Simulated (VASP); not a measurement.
Wanted: the native input for a VASP 6.6.1 run.

```yaml
Task: relaxation of cell and atoms
Functional: PBE
Potentials_or_basis: VASP PAW PBE potentials, release 64 (As, S)
Cutoff: 600 eV
k_mesh: 4 × 4 × 4
Occupations: gaussian, width 0.1 eV
Spin: no spin polarisation
Dipole_correction: no
Further_INCAR_settings: ALGO = Normal; EDIFF = 1e-06; IBRION = 2; EDIFFG = -0.04; NSW = 90; ISIF = 3
```

The structure of As5S lies in POSCAR:

```
As5S
1.0
    0.0000000000      4.2109804100      4.2109804100
    4.2109804100      0.0000000000      4.2109804100
    4.2109804100      4.2109804100      0.0000000000
As S
5 1
Direct
    0.2500000000      0.2500000000      0.2500000000
    0.1261565700      0.6246144800      0.6246144800
    0.6246144800      0.6246144800      0.6246144800
    0.6246144800      0.6246144800      0.1261565700
    0.6246144800      0.1261565700      0.6246144800
    0.0000000000      0.0000000000      0.0000000000
```

One way to write it, as run:

INCAR

```
SYSTEM = As5S
  ALGO = Normal
  EDIFF = 1E-6
  EDIFFG = -0.04
  ENCUT = 600
  GGA = PE
  IBRION = 2
  ISIF = 3
  ISMEAR = 0
  LASPH = .TRUE.
  LCHARG = .FALSE.
  LREAL = .FALSE.
  LWAVE = .FALSE.
  NELM = 60
  NSW = 90
  PREC = Accurate
  SIGMA = 0.1
```

KPOINTS

```
k-points
0
G
  4 4 4
  0 0 0
```

Potentials or basis: VASP PAW PBE potentials, release 64 (As, S).

The run is started by

```bash
$ cat potpaw_PBE.64/As/POTCAR potpaw_PBE.64/S/POTCAR > POTCAR
$ mpirun -np 1 vasp_std > vasp.out
```

Results of the run:

| Item | Value |
| --- | --- |
| Relaxed volume | 20.13 Å³/atom |
| Relaxed cell | a = 5.548 Å, b = 5.548 Å, c = 5.548 Å, α = 60.00°, β = 60.00°, γ = 60.00° |
| Space group after relaxing (to 0.05 Å) | F-43m (No. 216) |
| Energy gained by relaxing | 207.0 meV/atom |
| Ionic steps | 11 |
| Pressure after relaxing | 0.1 GPa |
| Largest force after relaxing | 0.037 eV/Å |

Caveat: the volume moved by over 15 % at a fixed basis, so the end points are rough.

Run time: 2.1 min on 1 thread of Intel(R) Xeon(R) Platinum 8559C (Emerald Rapids), on a shared host, peak memory 0.34 GiB.

A closer look at the VASP input:

The output of the VASP run above holds a warning:

```
Your highest band is occupied at some k-points! Unless you are
performing a calculation for an insulator or semiconductor, without
unoccupied bands, you have included TOO FEW BANDS!! Please increase
the parameter NBANDS in file INCAR to ensure that the highest band
is unoccupied at all k-points. It is always recommended to include
a few unoccupied bands to accelerate the convergence of
molecular-dynamics runs (even for insulators or semiconductors),
since the presence of unoccupied bands improves wavefunction
prediction and helps to suppress 'band-crossings'.
```

With 19 bands the highest one wasn't always empty. A run without an empty band can't tell whether further states should be occupied, and if they should, its results are off.

So the calculation was run again with this line in the INCAR, and nothing else changed:

```
NBANDS = 27
```

The warning no longer appears.

|  | first run | second run |
| --- | --- | --- |
| relaxed volume per atom (Å³) | 20.13 | 20.10 |
| relaxed length of the first cell vector (Å) | 5.548 | 5.546 |

Here the values hardly move, which could only be known by checking.

Both runs used VASP 6.6.1, the later one in a build with local bug fixes. The second took 188 s on one core of an Intel Xeon 6975P-C, on a shared host.
